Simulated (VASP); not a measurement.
# LiTaO2 (P1) in VASP: relaxation of cell and atoms with PBE

Aim: the relaxation of cell and atoms of LiTaO2 with PBE.

Program: VASP 6.6.1. These are calculated values, not measurements. Logs are shortened: lines on timing, memory, paths and dates and some standing lists are left out, and cuts for length are marked.

## 1. The crystal as given

The typed cell holds 8 atoms: a = 3.018 Å, b = 2.967 Å, c = 10.656 Å, α = 88.53°, β = 91.83°, γ = 121.15°.

The cell was built by a generator and needn't be a form met in nature.

## 2. Relaxation of cell and atoms, PBE

Input file INCAR:

```
SYSTEM = LiTaO2
ALGO = Fast
EDIFF = 1E-5
EDIFFG = -0.03
ENCUT = 520
GGA = PE
IBRION = 2
ISIF = 3
ISMEAR = 0
ISYM = 0
LASPH = .True.
LCHARG = .False.
LREAL = Auto
LWAVE = .False.
NELM = 80
NSW = 110
PREC = Normal
SIGMA = 0.05
```

Input file KPOINTS:

```
k-points
0
Gamma
  7 7 2
  0 0 0
```

Input file POSCAR:

```
LiTaO2
1.0
    3.0172108800     -0.0148382300     -0.0474018300
   -1.5214557300      2.5464897800      0.0377100500
   -0.1722124200      0.0587692300     10.6543990400
Li Ta O
2 2 4
Direct
    0.9761361000      0.9843304400      0.5025844700
    0.0094794900      0.9912797500      0.9911390100
    0.6762331400      0.3255314000      0.2525050000
    0.3282136800      0.6604257400      0.7499508500
    0.3117320900      0.6788767300      0.1283042800
    0.3246990600      0.6525135400      0.3865385400
    0.6615969100      0.3395712600      0.6266494100
    0.7070292500      0.3547140600      0.8739507700
```

Potentials or basis: VASP PAW PBE potentials, release 64 (Li_sv, Ta_pv, O).

Command:

```sh
cat potpaw_PBE.64/Li_sv/POTCAR potpaw_PBE.64/Ta_pv/POTCAR potpaw_PBE.64/O/POTCAR > POTCAR
mpirun -np 1 vasp_std > vasp.out
```

OUTCAR:

```text
SYSTEM = LiTaO2
   EDIFF = 1E-5
   EDIFFG = -0.03
   ENCUT = 520
   GGA = PE
   IBRION = 2
   ISIF = 3
   ISMEAR = 0
   ISYM = 0
   LASPH = .True.
   LREAL = Auto
   NELM = 80
   NSW = 110
   PREC = Normal

 ion  position               nearest neighbor table
   1  0.976  0.984  0.503-   6 2.07   6 2.09   7 2.09   7 2.19   6 2.20   7 2.22   3 3.10
   2  0.009  0.991  0.991-   8 2.06   8 2.10   5 2.13   8 2.21   4 3.06   4 3.08
   3  0.676  0.326  0.253-   5 2.12   5 2.13   6 2.18   6 2.22   5 2.26   6 2.31   1 3.10
   4  0.328  0.660  0.750-   8 2.10   7 2.14   7 2.16   7 2.19   8 2.19   8 2.21   2 3.06   2 3.08

   5  0.312  0.679  0.128-   3 2.12   3 2.13   2 2.13   3 2.26
   6  0.325  0.653  0.387-   1 2.07   1 2.09   3 2.18   1 2.20   3 2.22   3 2.31
   7  0.662  0.340  0.627-   1 2.09   4 2.14   4 2.16   1 2.19   4 2.19   1 2.22
   8  0.707  0.355  0.874-   2 2.06   4 2.10   2 2.10   4 2.19   4 2.21   2 2.21

IMPORTANT INFORMATION: All symmetrisations will be switched off!
NOSYMM: (Re-)initialisation of all symmetry stuff for point group C_1.

----------------------------------------------------------------------------------------

                                     Primitive cell

  volume of cell :      81.5972

  direct lattice vectors                    reciprocal lattice vectors
     3.017210880 -0.014838230 -0.047401830     0.332475737  0.198581503  0.004278605
    -1.521455730  2.546489780  0.037710050     0.001903332  0.393866337 -0.002141786
    -0.172212420  0.058769230 10.654399040     0.001472461 -0.000510549  0.093884561

  length of vectors
     3.017619691  2.966624308 10.655952789     0.387289344  0.393876759  0.093897496

  position of ions in fractional coordinates (direct lattice)
     0.976136100  0.984330440  0.502584470
     0.009479490  0.991279750  0.991139010
     0.676233140  0.325531400  0.252505000
     0.328213680  0.660425740  0.749950850
     0.311732090  0.678876730  0.128304280
     0.324699060  0.652513540  0.386538540
     0.661596910  0.339571260  0.626649410
     0.707029250  0.354714060  0.873950770

  ion indices of the primitive-cell ions
   primitive index   ion index
                 1           1
                 2           2
                 3           3
                 4           4
                 5           5
                 6           6
                 7           7
                 8           8

----------------------------------------------------------------------------------------

 KPOINTS: k-points

Automatic generation of k-mesh.
[... 86 lines left out ...]
     AMIX_MAG =   1.60;   BMIX_MAG =  1.00
  volume/ion in A,a.u.               =      10.20        68.83
  Fermi-wavevector in a.u.,A,eV,Ry     =   1.408805  2.662255 27.003900  1.984731
  Thomas-Fermi vector in A             =   2.530925
   LORBIT       =      0    0 simple, 1 ext, 2 COOP (PROOUT), +10 PAW based schemes
   GGA     = PE    functional components
   LHFCALC =     F    Hartree Fock is set to
   AEXX    =    0.0000 exact exchange contribution
   IVDW    =     0    specifies the selected vdW correction
   LEPSILON=     F    determine dielectric tensor
   LRPA    =     F    only Hartree local field effects (RPA)
 conjugate gradient relaxation of ions
 non-spin polarized calculation
 RMM-DIIS sequential band-by-band and
 Gauss-broadening in eV      SIGMA  =   0.05
  energy-cutoff  :      520.00
  volume of cell :       81.60
 maximum number of plane-waves:      2234
   NGX = 11   NGY = 11   NGZ = 39

--------------------------------------- Ionic step        1  -------------------------------------------

 number of electron      52.0000004 magnetization

 Free energy of the ion-electron system (eV)
  ---------------------------------------------------
  entropy T*S    EENTRO =        -0.00000000
  ext. energy  EPLUGINS =         0.00000000
  ---------------------------------------------------
  free energy    TOTEN  =       -65.94816707 eV

  energy without entropy =      -65.94816707  energy(sigma->0) =      -65.94816707

------------------------ aborting loop because EDIFF is reached ----------------------------------------

  FORCE on cell =-STRESS in cart. coord.  units (eV):
  Direction    XX          YY          ZZ          XY          YZ          ZX
  --------------------------------------------------------------------------------------
  -------------------------------------------------------------------------------------
  Total       -7.1911272     -3.0872855     -1.7129001      0.7232003     -0.3549422      0.0388036
  in kB     -141.1991536    -60.6194391    -33.6331206     14.2001757     -6.9693583      0.7619156
  external PRESSURE =     -78.4839044 kB  Pullay stress =       0.0000000 kB
[... 107 lines left out ...]
  FREE ENERGIE OF THE ION-ELECTRON SYSTEM (eV)
  ---------------------------------------------------
  free  energy   TOTEN  =       -66.1877892284 eV

  energy  without entropy=      -66.1877892284  energy(sigma->0) =      -66.18778923

[... ionic steps 4 to 17 ...]

--------------------------------------- Ionic step       18  -------------------------------------------

 number of electron      52.0000031 magnetization

------------------------ aborting loop because EDIFF is reached ----------------------------------------
[... 79 lines left out ...]
--------------------------------------- Ionic step       20  -------------------------------------------

 number of electron      52.0000033 magnetization

 Free energy of the ion-electron system (eV)
  ---------------------------------------------------
  entropy T*S    EENTRO =        -0.00000000
  ext. energy  EPLUGINS =         0.00000000
  ---------------------------------------------------
  free energy    TOTEN  =       -66.29820240 eV

  energy without entropy =      -66.29820240  energy(sigma->0) =      -66.29820240

 E-fermi :   6.6197     XC(G=0): -11.7530

 val. band max:        6.3405618422   @ k =   0.0000   0.0000   0.0000
 cond. band min:       8.2283416317   @ k =   0.0000   0.0000   0.0000
 fundamental gap:      1.8877797895
 Fermi energy:         6.6197044261

 k-point     1 :       0.0000    0.0000    0.0000
  band No.  band energies     occupation
      1     -39.8199      2.00000
      2     -39.8109      2.00000
      3     -29.2455      2.00000
      4     -29.2396      2.00000
      5     -28.4423      2.00000
      6     -28.4404      2.00000
[... 805 lines left out ...]
     30      10.2061      0.00000
     31      10.9516      0.00000

 [... further k-points ...]
[... 5 lines left out ...]
  --------------------------------------------------------------------------------------
  -------------------------------------------------------------------------------------
  Total       -0.0240039      0.0225624     -0.0116168      0.0098242      0.0008118      0.0003467
  in kB       -0.4943525      0.4646659     -0.2392451      0.2023256      0.0167180      0.0071400
  external PRESSURE =      -0.0896439 kB  Pullay stress =       0.0000000 kB
[... 23 lines left out ...]
  FREE ENERGIE OF THE ION-ELECTRON SYSTEM (eV)
  ---------------------------------------------------
  free  energy   TOTEN  =       -66.2982024029 eV

  energy  without entropy=      -66.2982024029  energy(sigma->0) =      -66.29820240

 reached required accuracy - stopping structural energy minimisation
```

CONTCAR:

```text
LiTaO2
   1.00000000000000
     2.9143991803227074    0.0005324680730203   -0.0005387662414843
    -1.4568200108940221    2.5223407822619524    0.0003564603127760
     0.0032772110123990   -0.0008403404654411   10.5817207052360711
  Li              Ta              O
     2     2     4
Direct
     0.9903120912266693    0.9929604361389486    0.5018465998917967
     0.0094784260139731    0.0003713456018069    0.0017539472225237
     0.6602245861188741    0.3295199121025663    0.2512892905520410
     0.3379915740405662    0.6683068710459679    0.7514025444350183
     0.3271667173633737    0.6631339748142135    0.1241238952288406
     0.3261080546535913    0.6624895656469639    0.3783756519237186
     0.6716135490273575    0.3349826752879055    0.6243136556378931
     0.6722247215555853    0.3354781393616271    0.8785167451081625

  0.00000000E+00  0.00000000E+00  0.00000000E+00
  0.00000000E+00  0.00000000E+00  0.00000000E+00
  0.00000000E+00  0.00000000E+00  0.00000000E+00
  0.00000000E+00  0.00000000E+00  0.00000000E+00
  0.00000000E+00  0.00000000E+00  0.00000000E+00
  0.00000000E+00  0.00000000E+00  0.00000000E+00
  0.00000000E+00  0.00000000E+00  0.00000000E+00
  0.00000000E+00  0.00000000E+00  0.00000000E+00
```

Run time: 22 min. Hardware: 1 thread of Intel Xeon Platinum 8259CL at 2.50GHz (Skylake/Cascade Lake), shared host; peak memory 0.21 GiB.

The run converged, but some of its settings lie outside the range that counts as converged, so its numbers aren't taken as properties of the crystal.

What came out:

| Quantity | Value |
| --- | --- |
| Free energy | -66.2982 eV |
| Relaxed volume | 9.72 Å³/atom |
| Relaxed cell | a = 2.914 Å, b = 2.913 Å, c = 10.582 Å, α = 90.01°, β = 89.99°, γ = 120.00° |
| Space group after relaxing (to 0.05 Å) | Cmc2_1 (No. 36) |
| Energy gained by relaxing | 43.8 meV/atom |
| Ionic steps | 20 |
| Largest force after relaxing | 0.017 eV/Å |
| Band gap on the k mesh | 1.89 eV, direct |

Caveat: the cutoff is under 1.25 times the usual one of these potentials, so pressure, stress and relaxed cells hold a basis-set (Pulay) error; spin-orbit coupling is left out, which moves the levels of the heavy elements; an odd mesh through Γ misses points on the zone boundary, where band edges often lie.

A second look at the settings:

The output of the VASP run above holds a warning:

```
You have a (more or less) 'small supercell' and for smaller cells
it is recommended to use the reciprocal-space projection scheme!
The real-space optimization is not efficient for small cells and it
is also less accurate ...
Therefore, set LREAL=.FALSE. in the INCAR file.
```

LREAL = Auto evaluates the projectors on a real-space grid. That approximation is meant to save time in large cells, and LREAL = .FALSE. avoids its error.

So the calculation was run again with this line in the INCAR, and nothing else changed:

```
LREAL = .FALSE.
```

The warning no longer appears.

|  | first run | second run |
| --- | --- | --- |
| energy per atom, σ → 0 (eV) | -8.2873 | -8.2872 |
| relaxed volume per atom (Å³) | 9.72 | 9.73 |
| relaxed length of the first cell vector (Å) | 2.914 | 2.914 |
| relaxed length of the second cell vector (Å) | 2.913 | 2.913 |
| relaxed length of the third cell vector (Å) | 10.582 | 10.591 |
| gap on the k mesh (eV) | 1.89 | 1.89 |

Here the values hardly move, which could only be known by checking.

Both runs used VASP 6.6.1, the later one in a build with local bug fixes. The second took 9.1 min on one core of an Intel Xeon 6975P-C, on a shared host.
